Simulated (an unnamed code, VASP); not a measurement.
# Cross-check of WS2 between VASP and the unnamed code, part 2 of 3

Wanted: the spread between two codes on one cell, functional and k mesh. The cell is taken from a series of runs on this material, whose earlier steps may have relaxed, scaled, displaced or heated it; both programs get it as it stands.

VASP 6.6.1 and the unnamed code.

So far: The starting structure; VASP: zone-centre phonons, PBEsol, pair 1.

## 3. The unnamed code: zone-centre phonons, PBEsol, pair 1

Level of this step: the unnamed code beside VASP: Kohn-Sham DFT, plane waves, PBEsol (unnamed code).

The unnamed code runs on its PAW soft_1 files.

The same cell, functional and mesh now go to the unnamed code, which takes its cutoff from its data sets.

input.yaml

```yaml
crystal:
  lattice:
    - [3.1458467052, 0.0, 0.0]
    - [-1.5729233526, 2.8333584895, 0.0]
    - [0.0, 0.0, 30.0]
  atoms:
    - { symbol: W, position: [0.3347291761, 0.6694583521, 0.3333333333] }
    - { symbol: S, position: [0.6659687453, 0.3319374905, 0.3848050449] }
    - { symbol: S, position: [0.6659687453, 0.3319374905, 0.2818616218] }
  periodic: [true, true, false]
kpoints:
  mp_grid: { grid: [12, 12, 1] }
hamiltonian:
  xc: pbesol
  pseudopotentials: { kind: paw, paw: { folder: soft_1 }, xc_functional: pbe }
scf:
  occupations: { method: fixed }
output:
  eigenvalues: true
phonons:
  method: dfpt
```

Launch:

```sh
dft run input.yaml --threads 4 --pin off --max-ram 16384MiB --backend cpu --events-out ev --progress --plain --runs-dir out
```

Numbers of over 12 decimals in the logs are rounded to 6 here.

Output:

```text
zone centre: on kpoints.mp_grid the ground state, and the responses unless they are solved on pairs of k-points, stand on 43 of the mesh's 144 k-points, reduced under 2 symmetry operations, with k and −k counted as one. Each operation leaves every solved displacement unchanged or reverses it
Engine: dft, aarch64-unknown-linux-gnu
Pseudopotentials: kind: paw
Pseudopotential: W, paw, valence charge 14, recommended cutoff 420 eV (normal), soft_1/W.paw
Pseudopotential: S, paw, valence charge 6, recommended cutoff 420 eV (normal), soft_1/S.paw
Functional definition: PBEsol
  exchange = pbesol_x
  correlation = pbesol_c
Crystal: 3 atoms, lattice volume = 267.399 Å³
Basis set: ecut = 420 eV, 5249 PW (Γ), exchange–correlation on 48×48×432 points (8 copies of the dense FFT grid, shifted against one another)
Bands: 17, of which v1, the nominal top of the filled ones, is band 13 counted from 1 (12 counted from 0)
Symmetry: 4 space group operations
k-points: 43 of 144 (irreducible under 2 space group operations, time reversal used)
Non-local potential: W, projectors of the file, l = 0: 3, l = 1: 2, l = 2: 2, l = 3: 1
Non-local potential: S, projectors of the file, l = 0: 2, l = 1: 2, l = 2: 1
PAW form: soft (Blöchl's): semilocal exchange-correlation on the pseudo side does not see the compensation charge
PAW frozen core: W, regenerated for the run's functional, and the local potential with it (the file was generated under x = pbe(κ = 0.804, μ = 0.219515), c = pbe(β = 0.066725))
PAW frozen core: S, regenerated for the run's functional, and the local potential with it (the file was generated under x = pbe(κ = 0.804, μ = 0.219515), c = pbe(β = 0.066725))
PAW one-centre angular grid: W, 590 points (default); XC on 64 Gauss nodes
PAW one-centre angular grid: S, 110 points (default); XC on 64 Gauss nodes
Initial density: superposition of atomic densities (neutral atoms: chi_scale 0, normalization atom)
Initial wavefunctions: pseudopotential atomic-orbital guess
Functional: x = pbesol(κ = 0.804, μ = 0.123457), c = pbesol(β = 0.046)
SCF iter   1: F=—  HF=-12030.431626 eV  |F-HF|=—  |Δ(HF+E_count)|=         —  Δρ=2.06e-2  dr2=1.26e0  ethr=3.10e-3  ⟨swp⟩=7.8  Hψ=5296  notcnv=0  defer=67
preconditioner: auto → none  [insulator: Δε(μ)=1.395 eV  Ē_g=8.989 eV  n_scr=16 (ndim 8)  ℏωp=9.6 eV  f_vac=0.762  ε∞_Penn≈2.1]
SCF iter   2: F=—  HF=-12030.049786 eV  |F-HF|=—  |Δ(HF+E_count)|=   3.82e-1  Δρ=8.83e-3  dr2=1.87e-1  ethr=3.10e-3  ⟨swp⟩=4.1  Hψ=2248  notcnv=0  defer=75
SCF iter   3: F=—  HF=-12030.055066 eV  |F-HF|=—  |Δ(HF+E_count)|=   5.28e-3  Δρ=6.45e-3  dr2=2.73e-1  ethr=7.19e-4  ⟨swp⟩=4.3  Hψ=1714  notcnv=0  defer=84
SCF iter   4: F=—  HF=-12030.013246 eV  |F-HF|=—  |Δ(HF+E_count)|=   4.18e-2  Δρ=3.00e-3  dr2=2.48e-2  ethr=7.19e-4  ⟨swp⟩=4.0  Hψ=1562  notcnv=0  defer=82
SCF iter   5: F=—  HF=-12030.009579 eV  |F-HF|=—  |Δ(HF+E_count)|=   3.67e-3  Δρ=6.59e-4  dr2=1.67e-3  ethr=9.55e-5  ⟨swp⟩=3.1  Hψ=1387  notcnv=0  defer=86
SCF iter   6: F=—  HF=-12030.009427 eV  |F-HF|=—  |Δ(HF+E_count)|=   1.52e-4  Δρ=1.31e-4  dr2=6.66e-5  ethr=6.42e-6  ⟨swp⟩=4.0  Hψ=1655  notcnv=0  defer=86
SCF iter   7: F=—  HF=-12030.009418 eV  |F-HF|=—  |Δ(HF+E_count)|=   8.87e-6  Δρ=3.37e-5  dr2=3.13e-6  ethr=2.56e-7  ⟨swp⟩=3.4  Hψ=1549  notcnv=0  defer=86
SCF iter   8: F=—  HF=-12030.009416 eV  |F-HF|=—  |Δ(HF+E_count)|=   2.47e-6  Δρ=9.58e-6  dr2=5.93e-7  ethr=1.20e-8  ⟨swp⟩=3.4  Hψ=1552  notcnv=0  defer=86
SCF iter   9: F=—  HF=-12030.009416 eV  |F-HF|=—  |Δ(HF+E_count)|=   6.73e-7  Δρ=1.36e-6  dr2=4.66e-9  ethr=2.28e-9  ⟨swp⟩=3.3  Hψ=1404  notcnv=0  defer=84
SCF iter  10: F=—  HF=-12030.009416 eV  |F-HF|=—  |Δ(HF+E_count)|=  5.97e-10  Δρ=3.75e-7  dr2=5.34e-10  ethr=1.79e-11  ⟨swp⟩=4.1  Hψ=1914  notcnv=0  defer=83
SCF iter  11: F=-12030.009416 eV  HF=-12030.009416 eV  |F-HF|=4.73e-11  |Δ(HF+E_count)|=  4.73e-11  Δρ=7.00e-8  dr2=1.28e-11  ethr=1.00e-12  ⟨swp⟩=22.1  Hψ=9187  notcnv=0
SCF 1 converged in 11 iterations: F = -12030.009416 eV  dr2 = 1.28e-11
  greatest PAW one-centre occupation: 0.999 electrons in one spin orbital (limit 2), on the W atom at site 0 (counted from 0), in its partial waves of l = 0
DFPT response loops at Γ: preconditioner auto → none (the input reference at scf.mixing.eps_inf says where Resta's filter doesn't serve); β = 0.50; Broyden in place of MSR1
SCF converged after 11 iterations
Free energy (F): -12030.009416 eV
Harris-Foulkes:  -12030.009416 eV  (|F-HF|=4.73e-11)
Internal energy: -12030.009416 eV  (E = F + TS)
E sigma→0 (E₀):  -12030.009416 eV
Fermi energy:    -5.696577 eV
--- Per-component energies (eV) ---
  E_band       = -624.346112
  E_kinetic    = 632.807041
  E_local      = -43286.643433  (includes V_loc(G=0)·N_el)
  E_nonlocal   = 46.741211
  E_hartree    = 21281.153778
  E_xc         = -441.848165
  E_vxc        = -396.186814  (∫ρ·V_xc dr)
  E_paw        = -9635.564716  (= ΣΔE_a)
  E_vpaw       = -183.371993  (= ΣTr[D̂ρ^β])
  E_aug_tail   = 0.000154  (compensation charges beyond the density's cutoff)
  E_ewald      = 19372.998957
  E_core_change = 0.345757  (= ΣΔE_core)
  E_smearing   = -0.000000  (= −TS)
  E_closure    = -0.000000  (closes the sum)
  Σ components = -12030.009416   (vs F -12030.009416, Δ=0.00e0)
--- Band table (eV; the first three rows and the last of 43) ---
  k-point 0: bands = [... 9 lower, -7.8058, -7.6283, -7.3950, -5.6966, -3.0828, -2.9283, -2.8451, -2.5209]
  k-point 1: bands = [... 9 lower, -8.3471, -7.5515, -7.2742, -5.7906, -3.1699, -3.1407, -2.6457, -2.6213]
  k-point 2: bands = [... 9 lower, -8.1647, -7.9218, -7.1852, -6.1428, -3.4679, -3.0591, -2.8525, -2.1726]
  k-point 42: bands = [... 9 lower, -9.3483, -9.0339, -7.5451, -6.5542, -3.3477, -2.4210, -2.3542, -0.7434]
--- Phonons (Γ-DFPT): 6 representative perturbations + reference, on 43 of 144 k-points (Σ response iterations 24) ---
  k mesh reduced under 2 symmetry operations, with k and −k counted as one. Each operation leaves every solved displacement unchanged or reverses it
  ASR residual: 1.334e-4 → 0.000e0 eV/Å²; symmetrization residual: 6.909e-6 eV/Å²
  ASR residual per site (eV/Å²): 1.33e-4 3.96e-5 3.96e-5
  Γ frequencies (cm⁻¹): 0.00 0.00 0.00 285.55 293.30 341.40 351.76 413.62 427.98
  non-analytic LO–TO correction: not included (Born effective charges unavailable; polar crystals: no LO–TO splitting at Γ)
```

Run time: 37 s. Hardware: 4 threads of Arm Neoverse V2, shared host; peak memory 1 GiB.

In the SCF lines HF is the Harris–Foulkes energy and dr2 the Hartree energy of the density residual, in eV; the loop may stop once dr2 is under the threshold and the program's other checks hold. Hψ counts applications of the Hamiltonian.

## 4. Comparison

Known differences besides the potentials themselves: fixed occupations in the unnamed code, narrow Gaussian smearing in VASP; the unnamed code cuts the interaction across the vacuum, VASP repeats the sheet with a dipole correction (LDIPOL); the data sets hold 26 valence electrons in the unnamed code (on its PAW soft_1 files) and 18 in VASP; the cutoff is 420 eV in the unnamed code and 600 eV in VASP; the unnamed code makes its cores anew for this functional, VASP keeps those of its PBE data sets. Total energies have different zeros and are not compared.

Both answers:

```
                              quantity  unnamed  VASP  difference
frequency 9 of the sorted lists (cm⁻¹)   428.0  458.4       -30.4
```

That frequency is where the two lists differ most. Here are all the zone-centre modes by rising frequency (cm⁻¹; imaginary ones negative). Three are rigid translations and should lie at zero:

```
program                                                      modes
 unnamed   0.0, 0.0, 0.0, 285.6, 293.3, 341.4, 351.8, 413.6, 428.0
   VASP  -28.7, 0.0, 0.0, 287.6, 295.1, 343.4, 353.8, 418.0, 458.4
```

Not compared: the zone-centre modes one by one (VASP has an acoustic mode far from zero). Where the cell holds vacuum, a pressure given here is an average over it and none of the material.

## 5. The unnamed code: zone-centre phonons, PBEsol, pair 2

Second derivatives magnify differences that forces hide, and they need a tight electronic threshold.

The cell is taken from a series of runs on this material, whose earlier steps may have relaxed, scaled, displaced or heated it; both programs get it as it stands.

input.yaml, the sections that differ from step 3:

```yaml
crystal:
  lattice:
    - [3.2087636393, 0.0, 0.0]
    - [-1.6043818196, 2.7788708264, 0.0]
    - [0.0, 0.0, 30.0]
  atoms:
    - { symbol: W, position: [0.3333333333, 0.6666666667, 0.3333333333] }
    - { symbol: S, position: [0.6666666667, 0.3333333333, 0.3848132475] }
    - { symbol: S, position: [0.6666666667, 0.3333333333, 0.2818534192] }
  periodic: [true, true, false]
# kpoints, hamiltonian, scf, output, phonons: as in step 3
```

Output:

```text
[...]
Crystal: 3 atoms, lattice volume = 267.502 Å³
Basis set: ecut = 420 eV, 5333 PW (Γ), exchange–correlation on 48×48×432 points (8 copies of the dense FFT grid, shifted against one another)
Bands: 17, of which v1, the nominal top of the filled ones, is band 13 counted from 1 (12 counted from 0)
Symmetry: 12 space group operations
k-points: 43 of 144 (irreducible under 2 space group operations, time reversal used)
[...]
k-point 2: bands = [... 9 lower, -8.3823, -8.1259, -7.1302, -6.0741, -3.3494, -3.0649, -3.0599, -2.2533]
  k-point 42: bands = [... 9 lower, -9.2810, -9.1314, -7.6031, -6.4391, -3.3880, -2.6511, -2.3414, -0.7188]
[...]
ASR residual: 1.584e-4 → 0.000e0 eV/Å²; symmetrization residual: 1.433e-5 eV/Å²
  ASR residual per site (eV/Å²): 1.58e-4 6.73e-5 6.73e-5
  Γ frequencies (cm⁻¹): 0.00 0.00 0.00 289.91 289.91 347.13 347.13 413.10 427.86
[...]
[key lines of the parts left out:]
SCF converged after 11 iterations
Free energy (F): -12030.031726 eV
Fermi energy:    -5.690909 eV
```

Run time: 30 s. Hardware: 4 threads of Arm Neoverse V2, shared host; peak memory 1 GiB.

## 6. VASP: zone-centre phonons, PBEsol, pair 2

The same cell, functional and mesh now go to VASP, with its own data sets.

INCAR

```
SYSTEM = WS2
PREC = Accurate
ENCUT = 600
EDIFF = 1E-08
NELM = 120
ISMEAR = 0
SIGMA = 0.01
LREAL = .FALSE.
ALGO = Normal
GGA = PS
NBANDS = 15
LASPH = .TRUE.
LORBIT = 11
LWAVE = .FALSE.
LCHARG = .FALSE.
ISIF = 2
LDIPOL = .TRUE.
IDIPOL = 3
DIPOL = 0.5 0.5 0.333
LVHAR = .TRUE.
IBRION = 8
GGA_COMPAT = .FALSE.
EFERMI = MIDGAP
NELMDL = -8
KPAR = 2
```

POSCAR

```
WS2
1.0
    3.2087636393      0.0000000000      0.0000000000
   -1.6043818196      2.7788708264      0.0000000000
    0.0000000000      0.0000000000     30.0000000000
W S
1 2
Direct
    0.3333333333      0.6666666667      0.3333333333
    0.6666666667      0.3333333333      0.3848132475
    0.6666666667      0.3333333333      0.2818534192
```

KPOINTS

```
Automatic mesh
0
Gamma
12 12 1
0 0 0
```

Potentials, in the order of the species: W and S (PBE family, release 64).

Launch:

```sh
mpirun -np 2 vasp_std
```

Output:

```text
[banner, memory and clock lines left out]
running    2 mpi-ranks, on    1 nodes
[...]
[... a notice as in an earlier step ...]

 LDA part: xc-table for (Slater+PW92), standard interpolation
 POSCAR, INCAR and KPOINTS ok, starting setup
[...]
entering main loop
       N       E                     dE             d eps       ncg     rms          rms(c)
DAV:   1     0.145912717075E+03    0.14591E+03   -0.60766E+03   570   0.940E+02
DAV:   2    -0.742159939528E+01   -0.15333E+03   -0.14359E+03  1019   0.169E+02
DAV:   3    -0.262657910108E+02   -0.18844E+02   -0.18677E+02   808   0.744E+01
DAV:   4    -0.266761186935E+02   -0.41033E+00   -0.40775E+00   746   0.135E+01
[...]
DAV:  28    -0.252670082704E+02   -0.56113E-07    0.54218E-10   565   0.685E-05    0.370E-05
DAV:  29    -0.252670082823E+02   -0.11947E-07    0.80783E-10   572   0.391E-05    0.288E-05
DAV:  30    -0.252670082891E+02   -0.68194E-08    0.85107E-10   495   0.257E-05
   1 F= -.25267008E+02 E0= -.25267008E+02  d E =0.000000E+00
[...]
RMM:  10    -0.933495588009E-01    0.11288E-07   -0.19671E-07  4196   0.110E-04    0.606E-06
RMM:  11    -0.933495818575E-01   -0.23057E-07   -0.70065E-09  4423   0.923E-05    0.336E-06
RMM:  12    -0.933495775542E-01    0.43032E-08   -0.25379E-08  4144   0.885E-05    0.717E-07
 first order change of Fermi-energy   0.11624E-03
 force on displaced ion       2 direction 1 : -10.348  -0.000   0.000
 Linear response progress:
  Degree of freedom:   4/  4
       N       E                     dE             d eps       ncg     rms          rms(c)
RMM:   1    -0.186750874403E+00   -0.18675E+00   -0.81526E-02  1597   0.247E+00
RMM:   2    -0.151194602459E+00    0.35556E-01   -0.15246E-02   962   0.797E-01    0.382E-01
RMM:   3    -0.146587783372E+00    0.46068E-02   -0.13204E-02  1022   0.425E-01    0.281E-01
RMM:   4    -0.146009283026E+00    0.57850E-03   -0.90131E-04   934   0.153E-01    0.165E-01
[...]
RMM:  24    -0.146693999591E+00   -0.34076E-07    0.84300E-08   857   0.592E-05    0.383E-07
RMM:  25    -0.146694021698E+00   -0.22107E-07    0.87994E-08   896   0.591E-05    0.106E-07
RMM:  26    -0.146694024593E+00   -0.28953E-08    0.88400E-08   764   0.587E-05    0.119E-07
 first order change of Fermi-energy   0.52988E+00
 force on displaced ion       2 direction 3 :  -0.000  -0.000 -20.098
 Linear response finished
```

From OUTCAR (step 6):

```text
  Total       -2.0717990     -2.0717990     -0.1046984     -0.0000000      0.0000000     -0.0000000
  in kB      -12.4088309    -12.4088309     -0.6270806     -0.0000000      0.0000000     -0.0000000
  external PRESSURE =      -8.4815808 kB  Pullay stress =       0.0000000 kB

 POSITION                                       TOTAL-FORCE (eV/Angst)
 -----------------------------------------------------------------------------------
     -0.00000      1.85258     10.00000        -0.000000     -0.000000      0.000000
      1.60438      0.92629     11.54440         0.000000      0.000000     -0.031347
      1.60438      0.92629      8.45560         0.000000      0.000000      0.031347
 -----------------------------------------------------------------------------------
    total drift:                               -0.000000      0.000000     -0.000002

[... 2 further parts left out ...]
```

## 7. Differences

What differs besides the data sets and the points named for the pairs above, as far as they apply: the data sets hold 26 valence electrons in the unnamed code (on its PAW soft_1 files) and 18 in VASP. Total energies have different zeros and are not compared.

The two programs side by side:

```
                              quantity  unnamed  VASP  difference
frequency 9 of the sorted lists (cm⁻¹)   427.9  458.3       -30.4
```

That frequency is where the two lists differ most. Here are all the zone-centre modes by rising frequency (cm⁻¹; imaginary ones negative). Three are rigid translations and should lie at zero:

```
program                                                      modes
 unnamed   0.0, 0.0, 0.0, 289.9, 289.9, 347.1, 347.1, 413.1, 427.9
   VASP  -28.6, 0.0, 0.0, 291.8, 291.8, 349.2, 349.2, 417.5, 458.3
```

Not compared: the zone-centre modes one by one (VASP has an acoustic mode far from zero). Where the cell holds vacuum, a pressure given here is an average over it and none of the material.

## Correction: the dipole correction in a response run

The input of VASP's phonon run in step 6 combines linear response (IBRION = 8) with the dipole correction (LDIPOL). VASP doesn't warn of that, but in this version the combination can spoil the modes that move atoms along the normal. The modes show it: a free slab can be moved in any direction at no cost, so three of them must be zero, yet only two lie within 10 cm⁻¹ of zero.

The rerun leaves the dipole correction out. Changes to INCAR:

```diff
-LDIPOL = .TRUE.
-IDIPOL = 3
-DIPOL = 0.5 0.5 0.333
-LVHAR = .TRUE.
-KPAR = 2
+KPAR = 8
```

KPAR shares the k points among the ranks. Before and after:

| run | LDIPOL |
| --- | --- |
| first run | on |
| rerun | off |
| finite displacements | on |

The modes in cm⁻¹, with imaginary ones negative and each column sorted, so that a row need not be the same vibration throughout:

| no. | first run | rerun | finite displacements | unnamed code, unchanged |
| --- | --- | --- | --- | --- |
| 1 | -28.6 | 0.0 | 0.0 | 0.0 |
| 2 | 0.0 | 0.0 | 0.0 | 0.0 |
| 3 | 0.0 | 0.0 | 0.0 | 0.0 |
| 4 | 291.8 | 291.8 | 291.7 | 289.9 |
| 5 | 291.8 | 291.8 | 291.7 | 289.9 |
| 6 | 349.2 | 349.2 | 349.1 | 347.1 |
| 7 | 349.2 | 349.2 | 349.1 | 347.1 |
| 8 | 417.5 | 416.9 | 416.9 | 413.1 |
| 9 | 458.3 | 429.8 | 429.8 | 427.9 |

Finite displacements (IBRION = 6) are an independent check, and do work with the dipole correction. Row by row, the rerun and that check differ by at most 0.1 cm⁻¹. The first run was on 2 MPI ranks of AMD EPYC 7R43 (Zen 3), shared host. The new runs used another build of VASP 6.6.1, on 8 MPI ranks of AMD EPYC (Zen 3) in a virtual machine, shared host.

Other runs of this study shared this setting, and were rerun too (modes are numbered from the lowest):

| run | quantity | first | rerun |
| --- | --- | --- | --- |
| PBEsol phonon run, first cell vector 3.146 Å | mode 1 (cm⁻¹) | -28.7 | 0.0 |
|  | mode 9 (cm⁻¹) | 458.4 | 430.0 |

Row by row, the first run and the rerun differ most at no. 1 (-28.6 against 0.0 cm⁻¹) and no. 9 (458.3 against 429.8 cm⁻¹). Row by row, the rerun and the unnamed code differ by at most 3.8 cm⁻¹. These values supersede the first ones. Other numbers and conclusions above still rest on the first settings, and may be off too.

(Part 2 of 3 ends here.)

[Lines on the potential files, build, host, timing and source positions are cut from VASP's logs without a mark.]

[Logs are printed without paths, hosts, clocks, repeated set-up lines and the standing remarks that a program may print on its own settings, such as how far it seeks lower states.]

[Hosts, paths, dates, database ids (printed as entryN), source tags and the programs' standing remarks are cut or masked in the printed files.]

[VASP runs that did not converge can be left out without a line of their own.]
